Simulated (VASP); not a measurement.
# Sr32Li (a cell with a defect) in VASP: notebook

The runs below take Sr32Li (a cell with a defect) through single point, with PBE.

Everything below comes from runs of VASP 6.6.1. Logs are shortened: lines on timing, memory, paths and dates and some standing lists are left out, and cuts for length are marked.

### Step 1. The cell of the first run

The cell holds a defect, 33 atoms: a = 12.160 Å, b = 12.160 Å, c = 12.160 Å, α = 90.00°, β = 90.00°, γ = 90.00°.

### Step 2. Single point, PBE

INCAR

```
ALGO = Normal
EDIFF = 1E-6
ENCUT = 520
GGA = PE
ISIF = 2
ISMEAR = -1
LASPH = T
LCHARG = F
LREAL = Auto
LWAVE = F
NBANDS = 184
NELM = 100
PREC = Accurate
SIGMA = 0.15
```

KPOINTS

```
k-points
0
Gamma
  1 1 1
```

POSCAR

```
Sr32Li
1.0
   12.1600000000      0.0000000000      0.0000000000
    0.0000000000     12.1600000000      0.0000000000
    0.0000000000      0.0000000000     12.1600000000
Sr Li
32 1
Direct
    0.5339309211     -0.0112006579     -0.0055509868
    0.7461430921      0.2728947368     -0.0247697368
    0.7637088816      0.0043338816      0.2440625000
   -0.0015213816     -0.0318421053      0.0070476974
    0.2516365132      0.2555345395      0.0370641447
    0.5006414474      0.4981003289     -0.0197286184
    0.7283881579      0.7737828947     -0.0256578947
    0.2420230263     -0.0129029605      0.2588569079
    0.5132236842      0.2337993421      0.2819736842
    0.7960279605      0.5060937500      0.2054605263
    0.4989226974      0.0151069079      0.5190131579
    0.7310197368      0.2340789474      0.5001398026
    0.7624177632      0.0083881579      0.7532483553
    0.0114555921      0.5089967105     -0.0030921053
    0.2559786184      0.7285690789     -0.0032976974
    0.0094901316      0.2327960526      0.2430838816
    0.2080509868      0.5132730263      0.2492845395
    0.4945394737      0.7529523026      0.2537006579
   -0.0113569079      0.0138980263      0.4956085526
    0.2437746711      0.2441940789      0.4828536184
    0.5205921053      0.4818585526      0.5014144737
    0.7662828947      0.7148108553      0.5235855263
    0.2502220395      0.0197944079      0.7722368421
    0.4851315789      0.2314062500      0.7372697368
    0.7531250000      0.5183223684      0.7578536184
   -0.0078782895      0.7673026316      0.2509621711
    0.0285608553      0.4914226974      0.4979358553
    0.2266940789      0.7544243421      0.5197368421
   -0.0000328947      0.2695230263      0.7446381579
    0.2516036184      0.4908963816      0.7451726974
    0.5035855263      0.7374753289      0.7524177632
   -0.0128207237      0.7226644737      0.7530674342
    0.4969490132      0.5004934211      0.2164144737
```

Potentials or basis: VASP PAW PBE potentials, release 64 (Sr_sv, Li_sv).

On the command line:

```sh
$ cat potpaw_PBE.64/Sr_sv/POTCAR potpaw_PBE.64/Li_sv/POTCAR > POTCAR
$ mpirun -np 1 vasp_gam > vasp.out
```

OUTCAR:

```text
EDIFF = 1E-6
   ENCUT = 520
   GGA = PE
   ISIF = 2
   ISMEAR = -1
   LASPH = T
   LREAL = Auto
   NELM = 100
   PREC = Accurate

 ion  position               nearest neighbor table
   1  0.534  0.989  0.994-   7 3.53  13 4.05   3 4.13  31 4.26  18 4.29   2 4.32  24 4.34  23 4.40
                             9 4.60  15 4.63   5 4.75   8 4.79
   2  0.746  0.273  0.975-  25 3.99  10 4.03   6 4.05  29 4.17  13 4.20   1 4.32  24 4.32  14 4.33
                            16 4.59   3 4.63   9 4.71   4 4.83
   3  0.764  0.004  0.244-  26 4.00   4 4.08  16 4.08  19 4.11   1 4.13   9 4.16  12 4.20   7 4.34
                            18 4.48   2 4.63  11 4.64  22 4.89
   4  0.998  0.968  0.007-  26 3.84   7 4.07   3 4.08  23 4.23  13 4.24   8 4.27  15 4.28  32 4.30
                            16 4.31   5 4.67   2 4.83  29 4.86
   5  0.252  0.256  0.037-  16 3.88  17 4.09   8 4.24  14 4.27   6 4.28  23 4.31   9 4.37  30 4.56
                            24 4.63   4 4.67  29 4.69   1 4.75
   6  0.501  0.498  0.980-  33 2.87  31 4.02   2 4.05  15 4.09  25 4.10  30 4.17   5 4.28   7 4.35
                            24 4.39  10 4.52  18 4.55  17 4.84   9 4.88
   7  0.728  0.774  0.974-   1 3.53  31 3.87  13 3.94   4 4.07  25 4.08  32 4.19   3 4.34   6 4.35
                            10 4.38  18 4.44  26 4.65  14 4.72
   8  0.242  0.987  0.259-  26 4.05  16 4.12  20 4.15  18 4.19  19 4.23   5 4.24  28 4.25   4 4.27
                            11 4.46   9 4.47  15 4.48   1 4.79
   9  0.513  0.234  0.282-  33 3.35  12 3.75  11 3.93  21 4.03  20 4.09   3 4.16   5 4.37   8 4.47
                             1 4.60   2 4.71  10 4.86   6 4.88  17 5.05
  10  0.796  0.506  0.205-  33 3.64  14 3.65  26 4.01   2 4.03  16 4.24   7 4.38   6 4.52  27 4.55
                            22 4.64  18 4.77   9 4.86  21 4.93  12 4.94  17 5.04
  11  0.499  0.015  0.519-  24 3.74  12 3.89   9 3.93  20 4.19  13 4.29  23 4.32  31 4.41   8 4.46
                            18 4.54  28 4.58   3 4.64  22 4.89
  12  0.731  0.234  0.500-   9 3.75  11 3.89  21 3.95  19 4.12  13 4.14  24 4.15   3 4.20  29 4.44
                            16 4.61  25 4.67  27 4.78  10 4.94
  13  0.762  0.008  0.753-   7 3.94   1 4.05  12 4.14  19 4.17   2 4.20   4 4.24  11 4.29  29 4.29
                            24 4.33  32 4.42  22 4.53  31 4.56
  14  0.011  0.509  0.997-  10 3.65  17 3.89  32 3.95  15 4.00  29 4.23  30 4.24   5 4.27  25 4.28
                             2 4.33  26 4.41  16 4.50   7 4.72
  15  0.256  0.729  0.997-  14 4.00  17 4.08   6 4.09  30 4.21  31 4.23  18 4.27   4 4.28  32 4.41
                            23 4.47   8 4.48  26 4.48   1 4.63
  16  0.009  0.233  0.243-   5 3.88  19 4.07  20 4.08   3 4.08   8 4.12  17 4.18  10 4.24   4 4.31
                            27 4.42  14 4.50   2 4.59  12 4.61
  17  0.208  0.513  0.249-  33 3.54  27 3.74  14 3.89  26 4.05  15 4.08   5 4.09  16 4.18  20 4.35
                            28 4.41  18 4.54   6 4.84  21 4.90  10 5.04   9 5.05
  18  0.495  0.753  0.254-  33 3.10   8 4.19  15 4.27   1 4.29   7 4.44  21 4.48   3 4.48  11 4.54
                            17 4.54   6 4.55  28 4.59  22 4.68  10 4.77
  19  0.989  0.014  0.496-  16 4.07   3 4.11  12 4.12  13 4.17  20 4.18  26 4.22   8 4.23  28 4.29
                            29 4.34  22 4.54  23 4.63  32 4.73
  20  0.244  0.244  0.483-  27 3.99  16 4.08   9 4.09   8 4.15  19 4.18  11 4.19  24 4.27  17 4.35
                            29 4.36  30 4.38  21 4.44  23 4.45
[... 222 lines left out ...]
  Thomas-Fermi vector in A             =   2.049392
   LORBIT       =      0    0 simple, 1 ext, 2 COOP (PROOUT), +10 PAW based schemes
   GGA     = PE    functional components
   LHFCALC =     F    Hartree Fock is set to
   AEXX    =    0.0000 exact exchange contribution
   IVDW    =     0    specifies the selected vdW correction
   LEPSILON=     F    determine dielectric tensor
   LRPA    =     F    only Hartree local field effects (RPA)
 non-spin polarized calculation
  energy-cutoff  :      520.00
  volume of cell :     1798.05
 maximum number of plane-waves:     24245
 NGX is ok and might be reduce to    90
   NGX = 45   NGY = 45   NGZ = 45

 number of electron     323.0000003 magnetization

 Free energy of the ion-electron system (eV)
  ---------------------------------------------------
  ext. energy  EPLUGINS =         0.00000000
  ---------------------------------------------------
  free energy    TOTEN  =       -54.39160251 eV

  energy without entropy =      -51.22473792  energy(sigma->0) =      -52.80817021

 E-fermi :   1.5928     XC(G=0):  -7.2978

 val. band max:        1.5877768173   @ k =   0.0000   0.0000   0.0000
 cond. band min:       1.6202471660   @ k =   0.0000   0.0000   0.0000
 fundamental gap:      0.0324703487
 Fermi energy:         1.5928234339

 k-point     1 :       0.0000    0.0000    0.0000
  band No.  band energies     occupation
      1     -45.6043      2.00000
      2     -35.3170      2.00000
      3     -35.2844      2.00000
      4     -35.2623      2.00000
      5     -35.2574      2.00000
      6     -35.2335      2.00000
[... 165 lines left out ...]
    172       2.0303      0.10270
    173       2.0394      0.09692
 [bands above 173 left out]

------------------------ aborting loop because EDIFF is reached ----------------------------------------

  FORCE on cell =-STRESS in cart. coord.  units (eV):
  Direction    XX          YY          ZZ          XY          YZ          ZX
  --------------------------------------------------------------------------------------
  -------------------------------------------------------------------------------------
  Total        0.6827155      1.5668664      1.9739031     -0.1914009     -1.1845869     -1.0914716
  in kB        0.6083446      1.3961813      1.7588779     -0.1705508     -1.0555450     -0.9725732
  external PRESSURE =       1.2544679 kB  Pullay stress =       0.0000000 kB

 VOLUME and BASIS-vectors are now :
 -----------------------------------------------------------------------------
  energy-cutoff  :      520.00
  volume of cell :     1798.05
      direct lattice vectors                 reciprocal lattice vectors
    12.160000000  0.000000000  0.000000000     0.082236842  0.000000000  0.000000000
     0.000000000 12.160000000  0.000000000     0.000000000  0.082236842  0.000000000
     0.000000000  0.000000000 12.160000000     0.000000000  0.000000000  0.082236842

 POSITION                                       TOTAL-FORCE (eV/Angst)
 -----------------------------------------------------------------------------------
      6.49260     12.02380     12.09250        -0.817829      0.576277      0.149747
      9.07310      3.31840     11.85880         0.068800     -0.423029      0.288075
      9.28670      0.05270      2.96780        -0.295847     -0.105305      0.072082
     12.14150     11.77280      0.08570         0.060216      0.437838     -0.290284
      3.05990      3.10730      0.45070         0.305139     -0.034758     -0.341607
      6.08780      6.05690     11.92010        -0.046218     -0.051639     -0.487110
[... 25 lines left out ...]
     12.00410      8.78760      9.15730         0.426191      0.499299      0.079439
      6.04290      6.08600      2.63160        -0.008870     -0.300269      0.503708
 -----------------------------------------------------------------------------------
    total drift:                                0.005026      0.001303      0.003190

  FREE ENERGIE OF THE ION-ELECTRON SYSTEM (eV)
  ---------------------------------------------------
  free  energy   TOTEN  =       -54.3916025124 eV

  energy  without entropy=      -51.2247379163  energy(sigma->0) =      -52.80817021
```

OSZICAR:

```text
N       E                     dE             d eps       ncg     rms          rms(c)
DAV:   1     0.369484835530E+04    0.36948E+04   -0.16143E+05   384   0.159E+03
DAV:   2     0.339167097979E+03   -0.33557E+04   -0.33048E+04   456   0.405E+02
DAV:   3    -0.217200874530E+02   -0.36089E+03   -0.35564E+03   536   0.107E+02
[... lines left out ...]
DAV:  74    -0.543915984768E+02   -0.12352E-05   -0.12562E-05   208   0.305E-04    0.719E-02
DAV:  75    -0.543915996017E+02   -0.11248E-05   -0.11304E-05   208   0.158E-04    0.720E-02
DAV:  76    -0.543916009808E+02   -0.13791E-05   -0.11717E-05   264   0.210E-03    0.725E-02
DAV:  77    -0.543916017208E+02   -0.74002E-06   -0.10055E-05   216   0.114E-03    0.731E-02
DAV:  78    -0.543916025124E+02   -0.79164E-06   -0.89901E-06   208   0.915E-04
   1 F= -.54391603E+02 E0= -.52808170E+02  d E =-.316686E+01
```

It took 34 min on 1 thread of Intel Xeon Platinum 8375C at 2.90GHz (Ice Lake), shared host; peak memory 1.4 GiB.

What came out:

```
Free energy            : -54.3916 eV
Largest force          : 1.051 eV/Å
Band gap on the k mesh : zero (an odd number of electrons rules out a gap without spin polarisation)
```

Forces in eV/Å, atoms in the order of the input:
```
Sr  -0.818  0.576  0.150
Sr   0.069 -0.423  0.288
Sr  -0.296 -0.105  0.072
Sr   0.060  0.438 -0.290
Sr   0.305 -0.035 -0.342
Sr  -0.046 -0.052 -0.487
Sr   0.568 -0.766  0.443
Sr   0.218  0.004 -0.136
Sr  -0.241 -0.045 -0.729
Sr  -0.608 -0.020  0.610
Sr  -0.080 -0.789 -0.205
Sr   0.749  0.406  0.216
Sr   0.002 -0.117 -0.188
Sr  -0.002 -0.115 -0.341
Sr   0.122  0.321  0.016
Sr  -0.392  0.165  0.037
Sr   0.608  0.011  0.043
Sr   0.155  0.357  0.163
Sr   0.111 -0.237  0.258
Sr   0.211  0.053  0.170
Sr  -0.416  0.240  0.076
Sr  -0.140  0.588 -0.626
Sr  -0.247 -0.373 -0.096
Sr   0.228  0.534  0.328
Sr  -0.090 -0.672  0.068
Sr   0.055 -0.255  0.179
Sr  -0.749 -0.057  0.064
Sr   0.340  0.129 -0.117
Sr   0.012 -0.210  0.091
Sr   0.133 -0.073  0.056
Sr  -0.240  0.322 -0.354
Sr   0.426  0.499  0.079
Li  -0.009 -0.300  0.504
```

Levels at points of the mesh, in eV from the Fermi level:
| k point | band 159 | band 160 | band 161 | band 162 | band 163 | band 164 | band 165 | band 166 |
| --- | --- | --- | --- | --- | --- | --- | --- | --- |
| (0.00, 0.00, 0.00) | -0.05 | -0.04 | -0.03 | -0.01 | 0.03 | 0.05 | 0.12 | 0.21 |

Caveat: the k points lie up to 0.52 Å⁻¹ apart, too coarse for converged energies and pressures of a metal; the cutoff is under 1.25 times the usual one of these potentials, so pressure, stress and relaxed cells hold a basis-set (Pulay) error.

### Step 3. Single point, PBE

INCAR

```
PREC = Accurate ; ENCUT = 520
EDIFF = 1E-6 ; ISMEAR = -1
SIGMA = 0.15 ; LREAL = Auto
LASPH = True ; NELM = 60
ALGO = Normal ; ISIF = 2
LWAVE = False ; LCHARG = False
GGA = PE ; NBANDS = 184
```

KPOINTS

```
regular mesh
0
Gamma
  1 1 1
```

POSCAR

```
Sr32Li
1.0
   12.1600000000      0.0000000000      0.0000000000
    0.0000000000     12.1600000000      0.0000000000
    0.0000000000      0.0000000000     12.1600000000
Sr Li
32 1
Direct
    0.5441776316      0.0107072368     -0.0265542763
    0.7623437500      0.2697450658     -0.0075904605
    0.7556085526     -0.0155674342      0.2381825658
    0.0064473684     -0.0349835526      0.0139226974
    0.2649259868      0.2673766447      0.0447368421
    0.4895476974      0.4879523026     -0.0073930921
    0.7263075658      0.7462500000     -0.0149917763
    0.2564638158     -0.0331250000      0.2416529605
    0.5182154605      0.2147368421      0.2747450658
    0.8073848684      0.5262006579      0.1987993421
    0.5151398026      0.0137993421      0.5126069079
    0.7345970395      0.2306907895      0.5219654605
    0.7785444079      0.0195559211      0.7362253289
    0.0314638158      0.5135773026     -0.0184868421
    0.2575575658      0.7202713816     -0.0099506579
   -0.0113322368      0.2218256579      0.2428618421
    0.1939555921      0.5362664474      0.2492763158
    0.5003947368      0.7486348684      0.2565625000
   -0.0187500000      0.0320394737      0.5005098684
    0.2392680921      0.2430838816      0.4704851974
    0.5133963816      0.4727878289      0.4856414474
    0.7654194079      0.7289884868      0.5282401316
    0.2425740132      0.0419243421      0.7728125000
    0.4771875000      0.2376315789      0.7462171053
    0.7426973684      0.4887582237      0.7491611842
   -0.0039473684      0.7737417763      0.2576973684
    0.0167269737      0.4877055921      0.5010526316
    0.1987911184      0.7372039474      0.5285197368
   -0.0055921053      0.2645723684      0.7444161184
    0.2465789474      0.4889391447      0.7578042763
    0.4867187500      0.7257894737      0.7630098684
   -0.0500740132      0.7192434211      0.7668009868
    0.4709539474      0.4527302632      0.2461184211
```

Potentials or basis: VASP PAW PBE potentials, release 64 (Sr_sv, Li_sv).

On the command line:

```sh
$ cat potpaw_PBE.64/Sr_sv/POTCAR potpaw_PBE.64/Li_sv/POTCAR > POTCAR
$ mpirun -np 1 vasp_gam > vasp.out
```

Run time: 25 min. Hardware: 1 thread of Intel Xeon Platinum 8375C at 2.90GHz (Ice Lake), shared host; peak memory 1.4 GiB.

It converged, with:

| Quantity | Value |
| --- | --- |
| Free energy | -53.3515 eV |
| Largest force | 0.966 eV/Å |
| Band gap on the k mesh | zero (an odd number of electrons rules out a gap without spin polarisation) |

Forces in eV/Å, atoms in the order of the input:
```
Sr  -0.556 -0.045  0.233
Sr  -0.091 -0.261  0.057
Sr  -0.204  0.000  0.248
Sr  -0.138  0.330 -0.485
Sr  -0.109 -0.195 -0.083
Sr   0.275  0.021 -0.114
Sr   0.130  0.002  0.116
Sr   0.071  0.292  0.121
Sr   0.136 -0.365 -0.520
Sr  -0.539 -0.277  0.648
Sr  -0.369 -0.807  0.135
Sr   0.362  0.680 -0.385
Sr  -0.289 -0.487  0.604
Sr  -0.546 -0.411  0.063
Sr   0.090  0.679  0.116
Sr   0.037  0.330 -0.064
Sr   0.614 -0.293  0.118
Sr   0.111 -0.119  0.009
Sr   0.384 -0.611 -0.056
Sr   0.332  0.134  0.078
Sr  -0.203  0.327  0.736
Sr  -0.322  0.308 -0.664
Sr  -0.239 -0.635 -0.101
Sr   0.427  0.541 -0.017
Sr  -0.221 -0.242  0.102
Sr  -0.097 -0.106  0.180
Sr  -0.762 -0.244  0.079
Sr   0.492  0.528  0.047
Sr   0.238  0.008  0.175
Sr   0.147 -0.254 -0.377
Sr   0.187  0.368 -0.572
Sr   0.867  0.425 -0.039
Li  -0.212  0.381 -0.387
```

Levels at points of the mesh, in eV from the Fermi level:
| k point | band 158 | band 159 | band 160 | band 161 | band 162 | band 163 | band 164 | band 165 | band 166 | band 167 |
| --- | --- | --- | --- | --- | --- | --- | --- | --- | --- | --- |
| (0.00, 0.00, 0.00) | -0.10 | -0.08 | -0.06 | -0.03 | -0.01 | 0.03 | 0.08 | 0.11 | 0.24 | 0.28 |

Caveat: the k points lie up to 0.52 Å⁻¹ apart, too coarse for converged energies and pressures of a metal; the cutoff is under 1.25 times the usual one of these potentials, so pressure, stress and relaxed cells hold a basis-set (Pulay) error.

The «fundamental gap» in VASP's log is the distance between the sampled levels on either side of the Fermi energy, which even a metal has on a finite mesh.

Follow-up:

There is a warning in the output of the VASP runs behind these results:

```
Your highest band is occupied at some k-points! Unless you are
performing a calculation for an insulator or semiconductor, without
unoccupied bands, you have included TOO FEW BANDS!! Please increase
the parameter NBANDS in file INCAR to ensure that the highest band
is unoccupied at all k-points. It is always recommended to include
a few unoccupied bands to accelerate the convergence of
molecular-dynamics runs (even for insulators or semiconductors),
since the presence of unoccupied bands improves wavefunction
prediction and helps to suppress 'band-crossings'.
```

With so few bands the highest one wasn't always empty. A run without an empty band can't tell whether further states should be occupied, and if they should, its results are off.

The runs in the next table were repeated with the change shown and all else as before. The warning no longer appears. Rows with the same label are different runs.

| run | change | quantity | first run | second run |
| --- | --- | --- | --- | --- |
| Sr32Li, PBE, 1×1×1 mesh | NBANDS 184 → 258 | energy per atom, σ → 0 (eV) | -1.6002 | -1.5990 |
| Sr32Li, PBE, 1×1×1 mesh | NBANDS 184 → 258 | energy per atom, σ → 0 (eV) | -1.5699 | -1.5687 |

The values in the table hardly move, which could only be known by checking.

All runs used VASP 6.6.1, the later ones in a build with local bug fixes. The second runs took 7.8 min to 8.0 min each on one core of an Intel Xeon, on a shared host.
